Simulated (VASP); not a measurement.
# Mg3NbO2 (P-6m2) in VASP: a series of runs, part 2 of 2

VASP 6.6.1. The steps go on from the part before.

## Step 4: Single point, PBE

This run uses another cell than the first one, of 13.67 Å³/atom, 0.581 times its volume.

The input, INCAR:

```
PREC = Accurate
ENCUT = 600
EDIFF = 1E-6
ISMEAR = 0
SIGMA = 0.1
LREAL = False
LASPH = True
NELM = 120
ALGO = Normal
ISIF = 2
LWAVE = False
LCHARG = False
GGA = PE
NBANDS = 36
GGA_COMPAT = False
```

The input, KPOINTS:

```
Automatic mesh
0
Gamma
  6 6 4
```

The input, POSCAR:

```
Mg3NbO2
1.0
    4.7412716900      0.0000000000      0.0000000000
   -2.3706358500      4.1060617300      0.0000000000
    0.0000000000      0.0000000000      4.2129304000
Mg Nb O
3 1 2
Direct
    0.5197700900      0.4802299100      0.5000000000
    0.5197700900      0.0395401900      0.5000000000
    0.9604598100      0.4802299100      0.5000000000
    0.3333333300      0.6666666700      0.0000000000
    0.3333333300      0.6666666700      0.5000000000
    0.0000000000      0.0000000000      0.0000000000
```

Potentials or basis: VASP PAW PBE potentials, release 64 (Mg_sv, Nb_sv, O).

Started as:

```bash
$ cat potpaw_PBE.64/Mg_sv/POTCAR potpaw_PBE.64/Nb_sv/POTCAR potpaw_PBE.64/O/POTCAR > POTCAR
$ mpirun -np 1 vasp_std > vasp.out
```

OUTCAR:

```text
PREC = Accurate
   ENCUT = 600
   EDIFF = 1E-6
   ISMEAR = 0
   LREAL = False
   LASPH = True
   NELM = 120
   ISIF = 2
   GGA = PE

 ion  position               nearest neighbor table
   1  0.520  0.480  0.500-   5 1.53   3 2.09   2 2.09   4 2.60   4 2.60
   2  0.520  0.040  0.500-   5 1.53   3 2.09   1 2.09   4 2.60   4 2.60
   3  0.960  0.480  0.500-   5 1.53   2 2.09   1 2.09   4 2.60   4 2.60
   4  0.333  0.667  0.000-   5 2.11   5 2.11   3 2.60   3 2.60   2 2.60   2 2.60   1 2.60   1 2.60

   5  0.333  0.667  0.500-   3 1.53   2 1.53   1 1.53   4 2.11   4 2.11
   6  0.000  0.000  0.000-

  LATTYP: Found a hexagonal cell.
 ALAT       =     4.7412716900
 C/A-ratio  =     0.8885654895

  Lattice vectors:

 A1 = (   4.7412716900,   0.0000000000,   0.0000000000)
 A2 = (  -2.3706358500,   4.1060617300,   0.0000000000)
 A3 = (   0.0000000000,   0.0000000000,   4.2129304000)

Analysis of symmetry for initial positions (statically):
=====================================================================
 Subroutine PRICEL returns:
 Original cell was already a primitive cell.

 Routine SETGRP: Setting up the symmetry group for a
 hexagonal supercell.

 Subroutine GETGRP returns: Found 12 space group operations
 (whereof 12 operations were pure point group operations)
 out of a pool of 24 trial point group operations.

The static configuration has the point symmetry D_3h.

Analysis of symmetry for dynamics (positions and initial velocities):
=====================================================================
 Subroutine PRICEL returns:
 Original cell was already a primitive cell.

 Routine SETGRP: Setting up the symmetry group for a
 hexagonal supercell.

[... 124 lines left out ...]
   EFERMI_NEDOS =   21; number of points for ismear=-14 and -15
   IALGO  =     38    algorithm
   IMIX   =      4    mixing-type and parameters
     AMIX     =   0.40;   BMIX     =  1.00
     AMIX_MAG =   1.60;   BMIX_MAG =  1.00
  volume/ion in A,a.u.               =      13.67        92.25
  Fermi-wavevector in a.u.,A,eV,Ry     =   1.432938  2.707861 27.937013  2.053313
  Thomas-Fermi vector in A             =   2.552511
   LORBIT       =      0    0 simple, 1 ext, 2 COOP (PROOUT), +10 PAW based schemes
   GGA     = PE    functional components
   LHFCALC =     F    Hartree Fock is set to
   AEXX    =    0.0000 exact exchange contribution
   IVDW    =     0    specifies the selected vdW correction
   LEPSILON=     F    determine dielectric tensor
   LRPA    =     F    only Hartree local field effects (RPA)
 non-spin polarized calculation
 Gauss-broadening in eV      SIGMA  =   0.10
  energy-cutoff  :      600.00
  volume of cell :       82.02
 maximum number of plane-waves:      2777
 NGX is ok and might be reduce to    40
   NGX = 19   NGY = 19   NGZ = 17

 number of electron      54.9999997 magnetization

 Free energy of the ion-electron system (eV)
  ---------------------------------------------------
  ext. energy  EPLUGINS =         0.00000000
  ---------------------------------------------------
  free energy    TOTEN  =       -13.15915298 eV

  energy without entropy =      -13.15146748  energy(sigma->0) =      -13.15531023

 E-fermi :   5.9946     XC(G=0): -10.5406

 val. band max:        5.9601033614   @ k =   0.1667   0.1667   0.5000
 cond. band min:       6.0531760472   @ k =   0.5000   0.0000   0.0000
 fundamental gap:      0.0930726858
 Fermi energy:         5.9946380291

 k-point     1 :       0.0000    0.0000    0.0000
  band No.  band energies     occupation
      1     -70.5586      2.00000
      2     -70.4089      2.00000
      3     -70.4089      2.00000
      4     -49.3284      2.00000
      5     -38.0237      2.00000
      6     -37.4619      2.00000
[... 808 lines left out ...]
     35      12.5606      0.00000
     36      12.6253      0.00000

------------------------ aborting loop because EDIFF is reached ----------------------------------------

  FORCE on cell =-STRESS in cart. coord.  units (eV):
  Direction    XX          YY          ZZ          XY          YZ          ZX
  --------------------------------------------------------------------------------------
  -------------------------------------------------------------------------------------
  Total       44.5117182     44.5117182     14.4953054     -0.0000001      0.0000000     -0.0000000
  in kB      869.5215303    869.5215304    283.1609436     -0.0000011      0.0000000     -0.0000000
  external PRESSURE =     674.0680014 kB  Pullay stress =       0.0000000 kB

 VOLUME and BASIS-vectors are now :
 -----------------------------------------------------------------------------
  energy-cutoff  :      600.00
  volume of cell :       82.02
      direct lattice vectors                 reciprocal lattice vectors
     4.741271690  0.000000000  0.000000000     0.210913878  0.121771185  0.000000000
    -2.370635850  4.106061730  0.000000000     0.000000000  0.243542369  0.000000000
     0.000000000  0.000000000  4.212930400     0.000000000  0.000000000  0.237364472

 POSITION                                       TOTAL-FORCE (eV/Angst)
 -----------------------------------------------------------------------------------
      1.32592      1.97185      2.10647         5.227414     -3.018049      0.000000
      2.37064      0.16235      2.10647        -0.000000      6.036098     -0.000000
      3.41535      1.97185      2.10647        -5.227414     -3.018049      0.000000
     -0.00000      2.73737      0.00000        -0.000000     -0.000000     -0.000000
     -0.00000      2.73737      2.10647        -0.000000      0.000000     -0.000000
      0.00000      0.00000      0.00000        -0.000000     -0.000000     -0.000000
 -----------------------------------------------------------------------------------
    total drift:                                0.000262     -0.000151     -0.000000

  FREE ENERGIE OF THE ION-ELECTRON SYSTEM (eV)
  ---------------------------------------------------
  free  energy   TOTEN  =       -13.1591529821 eV

  energy  without entropy=      -13.1514674784  energy(sigma->0) =      -13.15531023
```

OSZICAR:

```text
N       E                     dE             d eps       ncg     rms          rms(c)
DAV:   1     0.787594719164E+03    0.78759E+03   -0.37607E+04  1592   0.191E+03
DAV:   2     0.694024845703E+02   -0.71819E+03   -0.70257E+03  1596   0.649E+02
DAV:   3    -0.751913261497E+01   -0.76922E+02   -0.75190E+02  2332   0.165E+02
DAV:   4    -0.193993234030E+02   -0.11880E+02   -0.11744E+02  2312   0.569E+01
DAV:   5    -0.203250205180E+02   -0.92570E+00   -0.92509E+00  2112   0.131E+01    0.165E+01
DAV:   6    -0.153420460000E+02    0.49830E+01   -0.39271E+01  1960   0.326E+01    0.143E+01
DAV:   7    -0.138120782084E+02    0.15300E+01   -0.32642E+01  2072   0.169E+01    0.592E+00
DAV:   8    -0.132393375881E+02    0.57274E+00   -0.14398E+00  1888   0.533E+00    0.269E+00
DAV:   9    -0.132371706879E+02    0.21669E-02   -0.11232E+00  2320   0.471E+00    0.243E+00
DAV:  10    -0.131589553368E+02    0.78215E-01   -0.31528E-01  1952   0.205E+00    0.439E-01
DAV:  11    -0.131598890043E+02   -0.93367E-03   -0.12759E-02  1992   0.531E-01    0.335E-01
DAV:  12    -0.131591340245E+02    0.75498E-03   -0.55217E-03  2392   0.318E-01    0.712E-02
DAV:  13    -0.131591817919E+02   -0.47767E-04   -0.50144E-04  1976   0.134E-01    0.534E-02
DAV:  14    -0.131591534424E+02    0.28349E-04   -0.12695E-04  1928   0.538E-02    0.941E-03
DAV:  15    -0.131591529288E+02    0.51359E-06   -0.10703E-05  1556   0.172E-02    0.363E-03
DAV:  16    -0.131591529821E+02   -0.53287E-07   -0.76096E-07  1060   0.583E-03
   1 F= -.13159153E+02 E0= -.13155310E+02  d E =-.768550E-02
```

It took 71 s on 1 thread of Intel Xeon Platinum 8488C (Sapphire Rapids), shared host; peak memory 0.26 GiB.

What came out:

```yaml
Free_energy: -13.1592 eV
Pressure: 67.4 GPa
Largest_force: 6.036 eV/Å
```

Forces in eV/Å, atoms in the order of the input:
```
Mg   5.227 -3.018  0.000
Mg   0.000  6.036  0.000
Mg  -5.227 -3.018  0.000
Nb   0.000  0.000  0.000
O    0.000  0.000  0.000
O    0.000  0.000  0.000
```

Stress tensor (GPa, compression positive):
```
86.95  0.00  0.00
 0.00 86.95  0.00
 0.00  0.00 28.32
```

Caveat: the k points lie up to 0.37 Å⁻¹ apart; the cutoff is under 1.25 times the usual one of these potentials, so pressure, stress and relaxed cells hold a basis-set (Pulay) error; an odd number of electrons without spin polarisation forces a metal; a magnetic or distorted state may lie lower.

## Step 5: Overview

```csv
task,potentials or basis,cell,k mesh,cutoff (eV),second run,gap on the mesh (eV),pressure (GPa),largest force (eV/Å)
single point,"VASP PAW PBE potentials, release 64 (Mg, Nb_sv, O)","a = 6.359, b = 6.359, c = 4.029 Å, angles 90.0, 90.0, 120.0°, 6 atoms",6 × 6 × 10,520,-,none,-0.2,0.01
relaxation of cell and atoms,"VASP PAW PBE potentials, release 64 (Mg, Nb_sv, O)","relaxed from a = 4.741, b = 4.741, c = 4.213 Å, angles 90.0, 90.0, 120.0°, 6 atoms",6 × 6 × 4,600,-,none,0.0,0.03
single point,"VASP PAW PBE potentials, release 64 (Mg_sv, Nb_sv, O)","a = 4.741, b = 4.741, c = 4.213 Å, angles 90.0, 90.0, 120.0°, 6 atoms",6 × 6 × 4,600,valence_matched,none,67.4,6.04
```

Alike in all rows: level PBE; no spin polarisation; smearing gaussian 0.1 eV.

Caveats: some runs use coarse meshes; an odd number of electrons without spin polarisation forces a metal; a magnetic or distorted state may lie lower; the volume moved by over 15 % at a fixed basis, so the end points are rough (some runs); the cutoff is under 1.25 times the usual one of these potentials, so pressure, stress and relaxed cells hold a basis-set (Pulay) error (some runs).

Total energies depend on the potentials used, so only differences within one code and one set of settings carry meaning.

Follow-up:

A setting needs another look in one of the VASP runs behind these results (Mg3NbO2, PBE, 6×6×4 mesh, Mg_sv Nb_sv). ENCUT = 600 eV leaves little margin over the default cutoff (ENMAX) of the Mg_sv potential. An incomplete basis shows most in the stress, where it acts as a false pressure (Pulay stress), and so also in a relaxed cell. The usual choice for stresses is about 1.3 times the largest ENMAX.

The run was repeated with this line in the INCAR, and nothing else changed:

```
ENCUT = 650
```

|  | first run | second run |
| --- | --- | --- |
| pressure (GPa) | 67.41 | 66.99 |
| largest force on an atom (eV/Å) | 6.036 | 6.033 |

With the change the pressure falls by 0.42 GPa. As far as this setting goes, the second run's values are the better ones. The other settings and the input cell are as before, and weren't tested.

Both runs used VASP 6.6.1, the later one in a build with local bug fixes that don't change this comparison. The second took 64 s on one core of an Intel Xeon 6975P-C, on a shared host.
